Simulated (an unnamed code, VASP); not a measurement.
# MoS2 in two plane-wave programs, part 2 of 3

Aim: how closely do two programs agree when they are given the same cell, functional and k mesh? The cell is taken from a series of runs on this material, whose earlier steps may have relaxed, scaled, displaced or heated it; both programs get it as it stands.

VASP 6.6.1 and the unnamed code.

So far: The structure; VASP: zone-centre phonons, PBEsol with D3(BJ).

### 2. VASP: zone-centre phonons, PBEsol with D3(BJ) (continued)

Level of this step: PBEsol with D3(BJ), no spin polarisation; plane waves and PAW (Mo_sv, S) (VASP).

Parts of OUTCAR (step 2):

```text
ion  position               nearest neighbor table
   1  0.333  0.667  0.180-   5 2.38   5 2.38   5 2.38   4 2.38   4 2.38   4 2.38
   2  0.667  0.333  0.287-   6 2.38   7 2.38   6 2.38   7 2.38   6 2.38   7 2.38
   3  0.333  0.667  0.395-   8 2.38   8 2.38   8 2.38   9 2.38   9 2.38   9 2.38
   4  0.667  0.333  0.152-   1 2.38   1 2.38   1 2.38
   5  0.667  0.333  0.209-   1 2.38   1 2.38   1 2.38
   6  0.333  0.667  0.259-   2 2.38   2 2.38   2 2.38
   7  0.333  0.667  0.316-   2 2.38   2 2.38   2 2.38
   8  0.667  0.333  0.366-   3 2.38   3 2.38   3 2.38
   9  0.667  0.333  0.423-   3 2.38   3 2.38   3 2.38

  LATTYP: Found a hexagonal cell.
 ALAT       =     3.1116517719
 C/A-ratio  =    17.5726574592

 Subroutine GETGRP returns: Found 12 space group operations
 (whereof  6 operations were pure point group operations)

The static configuration has the point symmetry C_3v.
 The point group associated with its full space group is D_3h.

 Found     12 irreducible k-points:

   k-points           NKPTS =     12   k-points in BZ     NKDIM =     12   number of bands    NBANDS=     48

   dimension x,y,z NGX =    24 NGY =   24 NGZ =  400
   dimension x,y,z NGXF=    48 NGYF=   48 NGZF=  800

   ENCUT  =  500.0 eV  36.75 Ry    6.06 a.u.   5.67  5.67 99.69*2*pi/ulx,y,z

   NELECT =      78.0000    total number of electrons

 k-points in reciprocal lattice and weights: Automatic mesh
   0.00000000  0.00000000  0.00000000       0.012
   0.11111111  0.00000000  0.00000000       0.074
   0.22222222  0.00000000  0.00000000       0.074
   0.33333333 -0.00000000  0.00000000       0.074
   0.44444444  0.00000000  0.00000000       0.074
   0.11111111  0.11111111  0.00000000       0.074
   0.22222222  0.11111111  0.00000000       0.148
   0.33333333  0.11111111  0.00000000       0.148
   0.44444444  0.11111111  0.00000000       0.074
   0.22222222  0.22222222  0.00000000       0.074
   0.33333333  0.22222222  0.00000000       0.148
   0.33333333  0.33333333  0.00000000       0.025

 Edisp (eV)   -3.13604

 dipolmoment           0.000000      0.000000      0.000811 electrons x Angstroem

 average (electrostatic) potential at core
       1 -82.6888       2 -82.6812       3 -82.6713       4 -92.7472       5 -92.7889
       6 -92.7796       7 -92.7802       8 -92.7693       9 -92.7295

 E-fermi :  -0.2857

 k-point     1 :       0.0000    0.0000    0.0000
  band No.  band energies     occupation
    ...
     35      -2.8527      2.00000
     36      -2.4928      2.00000
     37      -1.9508      2.00000
     38      -1.0632      2.00000
     39      -0.7339      2.00000
     40       1.4164      0.00000
     41       1.4164      0.00000
     42       1.4491      0.00000
     43       1.4491      0.00000
     44       1.4810      0.00000
    ...

 k-point     2 :       0.1111    0.0000    0.0000
  band No.  band energies     occupation
    ...
     35      -2.6499      2.00000
     36      -2.2014      2.00000
     37      -1.9437      2.00000
     38      -1.2996      2.00000
     39      -1.1500      2.00000
     40       1.2210      0.00000
     41       1.2535      0.00000
     42       1.2603      0.00000
     43       1.2804      0.00000
     44       1.3272      0.00000
    ...

 k-point     3 :       0.2222    0.0000    0.0000
  band No.  band energies     occupation
    ...
     35      -2.8016      2.00000
     36      -2.4353      2.00000
     37      -2.2185      2.00000
     38      -2.1126      2.00000
     39      -2.0811      2.00000
     40       0.5336      0.00000
     41       0.7939      0.00000
     42       0.9314      0.00000
     43       1.0902      0.00000
     44       1.1209      0.00000
    ...

  FREE ENERGIE OF THE ION-ELECTRON SYSTEM (eV)
  ---------------------------------------------------
  free  energy   TOTEN  =       -73.3614747521 eV

  energy  without entropy=      -73.3614747521  energy(sigma->0) =      -73.36147475

 Eigenvectors and eigenvalues of the dynamical matrix
 ----------------------------------------------------

   1 f  =   14.335857 THz    90.074847 2PiTHz  478.192722 cm-1    59.288315 meV
             X         Y         Z           dx          dy          dz
     -0.000000  1.796513  9.858800     0.000000   -0.000000   -0.326455
      1.555826  0.898256 15.720000     0.000000    0.000000    0.418056
     -0.000000  1.796513 21.581200    -0.000000   -0.000000   -0.326455
      1.555826  0.898256  8.294230    -0.000000    0.000000    0.278276
      1.555826  0.898256 11.422968    -0.000000    0.000000    0.298421
     -0.000000  1.796513 14.157408    -0.000000   -0.000000   -0.373563
     -0.000000  1.796513 17.282592    -0.000000    0.000000   -0.373563
      1.555826  0.898256 20.017032     0.000000    0.000000    0.298421
      1.555826  0.898256 23.145770     0.000000   -0.000000    0.278276

   2 f  =   14.304173 THz    89.875772 2PiTHz  477.135865 cm-1    59.157281 meV
             X         Y         Z           dx          dy          dz
     -0.000000  1.796513  9.858800     0.000000   -0.000000   -0.444759
      1.555826  0.898256 15.720000     0.000000    0.000000   -0.000000
     -0.000000  1.796513 21.581200    -0.000000    0.000000    0.444759
      1.555826  0.898256  8.294230    -0.000000    0.000000    0.386919
      1.555826  0.898256 11.422968    -0.000000    0.000000    0.389918
     -0.000000  1.796513 14.157408    -0.000000   -0.000000   -0.021140
     -0.000000  1.796513 17.282592    -0.000000    0.000000    0.021140
      1.555826  0.898256 20.017032     0.000000   -0.000000   -0.389918
      1.555826  0.898256 23.145770     0.000000    0.000000   -0.386919

   3 f  =   14.262196 THz    89.612019 2PiTHz  475.735644 cm-1    58.983676 meV
             X         Y         Z           dx          dy          dz
     -0.000000  1.796513  9.858800     0.000000   -0.000000   -0.302656
      1.555826  0.898256 15.720000     0.000000    0.000000   -0.465322
     -0.000000  1.796513 21.581200     0.000000    0.000000   -0.302656
      1.555826  0.898256  8.294230    -0.000000   -0.000000    0.270501
      1.555826  0.898256 11.422968    -0.000000    0.000000    0.250149
     -0.000000  1.796513 14.157408    -0.000000   -0.000000    0.405453
     -0.000000  1.796513 17.282592    -0.000000    0.000000    0.405453
      1.555826  0.898256 20.017032    -0.000000   -0.000000    0.250149
      1.555826  0.898256 23.145770    -0.000000   -0.000000    0.270501

   4 f  =   12.505556 THz    78.574725 2PiTHz  417.140441 cm-1    51.718800 meV
             X         Y         Z           dx          dy          dz
     -0.000000  1.796513  9.858800    -0.000000   -0.000000    0.022017
      1.555826  0.898256 15.720000    -0.000000   -0.000000    0.000000
     -0.000000  1.796513 21.581200    -0.000000   -0.000000   -0.022017
      1.555826  0.898256  8.294230     0.000000    0.000000   -0.294630
      1.555826  0.898256 11.422968     0.000000    0.000000    0.286296
     -0.000000  1.796513 14.157408     0.000000    0.000000   -0.575103
     -0.000000  1.796513 17.282592     0.000000    0.000000    0.575103
      1.555826  0.898256 20.017032     0.000000    0.000000   -0.286296
      1.555826  0.898256 23.145770    -0.000000    0.000000    0.294630

   5 f  =   12.345304 THz    77.567831 2PiTHz  411.795006 cm-1    51.056051 meV
             X         Y         Z           dx          dy          dz
     -0.000000  1.796513  9.858800     0.000000    0.000000   -0.006533
      1.555826  0.898256 15.720000     0.000000    0.000000    0.030358
     -0.000000  1.796513 21.581200    -0.000000    0.000000   -0.006533
      1.555826  0.898256  8.294230    -0.000000   -0.000000    0.496770
      1.555826  0.898256 11.422968    -0.000000   -0.000000   -0.502632
     -0.000000  1.796513 14.157408    -0.000000   -0.000000   -0.008775
     -0.000000  1.796513 17.282592    -0.000000   -0.000000   -0.008775
      1.555826  0.898256 20.017032     0.000000   -0.000000   -0.502632
      1.555826  0.898256 23.145770     0.000000   -0.000000    0.496770

   6 f  =   12.263791 THz    77.055668 2PiTHz  409.076019 cm-1    50.718939 meV
             X         Y         Z           dx          dy          dz
     -0.000000  1.796513  9.858800    -0.000000   -0.000000   -0.006959
      1.555826  0.898256 15.720000    -0.000000   -0.000000   -0.000000
     -0.000000  1.796513 21.581200    -0.000000   -0.000000    0.006959
      1.555826  0.898256  8.294230     0.000000    0.000000   -0.401320
      1.555826  0.898256 11.422968     0.000000    0.000000    0.412562
     -0.000000  1.796513 14.157408     0.000000    0.000000    0.410714
     -0.000000  1.796513 17.282592     0.000000    0.000000   -0.410714
      1.555826  0.898256 20.017032    -0.000000    0.000000   -0.412562
      1.555826  0.898256 23.145770     0.000000   -0.000000    0.401320

   7 f  =   11.705675 THz    73.548928 2PiTHz  390.459303 cm-1    48.410762 meV
             X         Y         Z           dx          dy          dz
     -0.000000  1.796513  9.858800     0.289402    0.311846    0.000000
      1.555826  0.898256 15.720000     0.133630    0.143994    0.000000
     -0.000000  1.796513 21.581200     0.289402    0.311846    0.000000
      1.555826  0.898256  8.294230    -0.253786   -0.273468   -0.000000
      1.555826  0.898256 11.422968    -0.247054   -0.266214   -0.000000
     -0.000000  1.796513 14.157408    -0.115050   -0.123972   -0.000000
     -0.000000  1.796513 17.282592    -0.115050   -0.123972   -0.000000
      1.555826  0.898256 20.017032    -0.247054   -0.266214   -0.000000
      1.555826  0.898256 23.145770    -0.253786   -0.273468    0.000000

   8 f  =   11.705675 THz    73.548928 2PiTHz  390.459303 cm-1    48.410762 meV
             X         Y         Z           dx          dy          dz
     -0.000000  1.796513  9.858800     0.311846   -0.289402    0.000000
      1.555826  0.898256 15.720000     0.143994   -0.133630    0.000000
     -0.000000  1.796513 21.581200     0.311846   -0.289402    0.000000
      1.555826  0.898256  8.294230    -0.273468    0.253786    0.000000
      1.555826  0.898256 11.422968    -0.266214    0.247054   -0.000000
     -0.000000  1.796513 14.157408    -0.123972    0.115050   -0.000000
     -0.000000  1.796513 17.282592    -0.123972    0.115050   -0.000000
      1.555826  0.898256 20.017032    -0.266214    0.247054   -0.000000
      1.555826  0.898256 23.145770    -0.273468    0.253786    0.000000

   9 f  =   11.701569 THz    73.523127 2PiTHz  390.322332 cm-1    48.393780 meV
             X         Y         Z           dx          dy          dz
     -0.000000  1.796513  9.858800     0.304217    0.327809    0.000000
      1.555826  0.898256 15.720000     0.000000    0.000000   -0.000000
     -0.000000  1.796513 21.581200    -0.304217   -0.327809   -0.000000
      1.555826  0.898256  8.294230    -0.266717   -0.287402   -0.000000
      1.555826  0.898256 11.422968    -0.260144   -0.280318    0.000000
     -0.000000  1.796513 14.157408     0.001050    0.001132    0.000000
     -0.000000  1.796513 17.282592    -0.001050   -0.001132    0.000000
      1.555826  0.898256 20.017032     0.260144    0.280318    0.000000
      1.555826  0.898256 23.145770     0.266717    0.287402   -0.000000

  10 f  =   11.701569 THz    73.523127 2PiTHz  390.322332 cm-1    48.393780 meV
             X         Y         Z           dx          dy          dz
     -0.000000  1.796513  9.858800     0.327809   -0.304217   -0.000000
      1.555826  0.898256 15.720000    -0.000000   -0.000000   -0.000000
     -0.000000  1.796513 21.581200    -0.327809    0.304217   -0.000000
      1.555826  0.898256  8.294230    -0.287402    0.266717   -0.000000
      1.555826  0.898256 11.422968    -0.280318    0.260144    0.000000
     -0.000000  1.796513 14.157408     0.001132   -0.001050    0.000000
    [... 204 further lines ...]
     -0.000000  1.796513 17.282592    -0.000000   -0.000000   -0.260370
      1.555826  0.898256 20.017032    -0.000000   -0.000000   -0.257520
      1.555826  0.898256 23.145770    -0.000000   -0.000000   -0.257247

 ELASTIC MODULI CONTR FROM IONIC RELAXATION (kBar)
 Direction    XX          YY          ZZ          XY          YZ          ZX
 --------------------------------------------------------------------------------
 XX        -153.1355    -99.1407   -359.6306     -0.0000      0.0000      0.0000
 YY         -99.1407   -153.1355   -359.6306     -0.0000      0.0000      0.0000
 ZZ        -359.6306   -359.6306  -1085.0213     -0.0000     -0.0000      0.0000
 XY          -0.0000     -0.0000     -0.0000    -26.9974     -0.0000      0.0000
 YZ          -0.0000     -0.0000     -0.0000     -0.0000   -528.4796     -0.0000
 ZX           0.0000      0.0000      0.0000      0.0000     -0.0000   -528.4792
 --------------------------------------------------------------------------------

 vacuum level on the upper side and lower side of the slab         4.441         4.423

 total charge
# of ion       s       p       d       tot
------------------------------------------
    1        2.304   6.238   4.021  12.564
    2        2.303   6.236   4.017  12.555
    3        2.304   6.238   4.021  12.564
    4        1.358   2.335   0.000   3.692
    5        1.360   2.331   0.000   3.691
    6        1.360   2.327   0.000   3.688
    7        1.360   2.327   0.000   3.688
    8        1.360   2.331   0.000   3.691
    9        1.358   2.335   0.000   3.692
--------------------------------------------------
tot         15.068  32.697  12.059  59.824

[... 3 further parts left out ...]
```

This run has no spin polarisation, so a moment on Mo, if there is one, isn't seen. The last energy, forces, stress and levels in OUTCAR belong to the last displaced cell, not to the cell of POSCAR. The PAW data sets were made with PBE, which is usual practice but a small mismatch for other functionals.

Levels, forces or a CONTCAR printed for this step are those of its last displaced cell, not of the structure at rest.

[end of part 2 of 3]

[Lines on the potential files, build, host, timing and source positions are cut from VASP's logs without a mark.]

[Logs are printed without paths, hosts, clocks, repeated set-up lines and the standing remarks that a program may print on its own settings, such as how far it seeks lower states.]

[Hosts, paths, dates, database ids (printed as entryN), source tags and the programs' standing remarks are cut or masked in the printed files.]

[VASP runs that did not converge can be left out without a line of their own.]
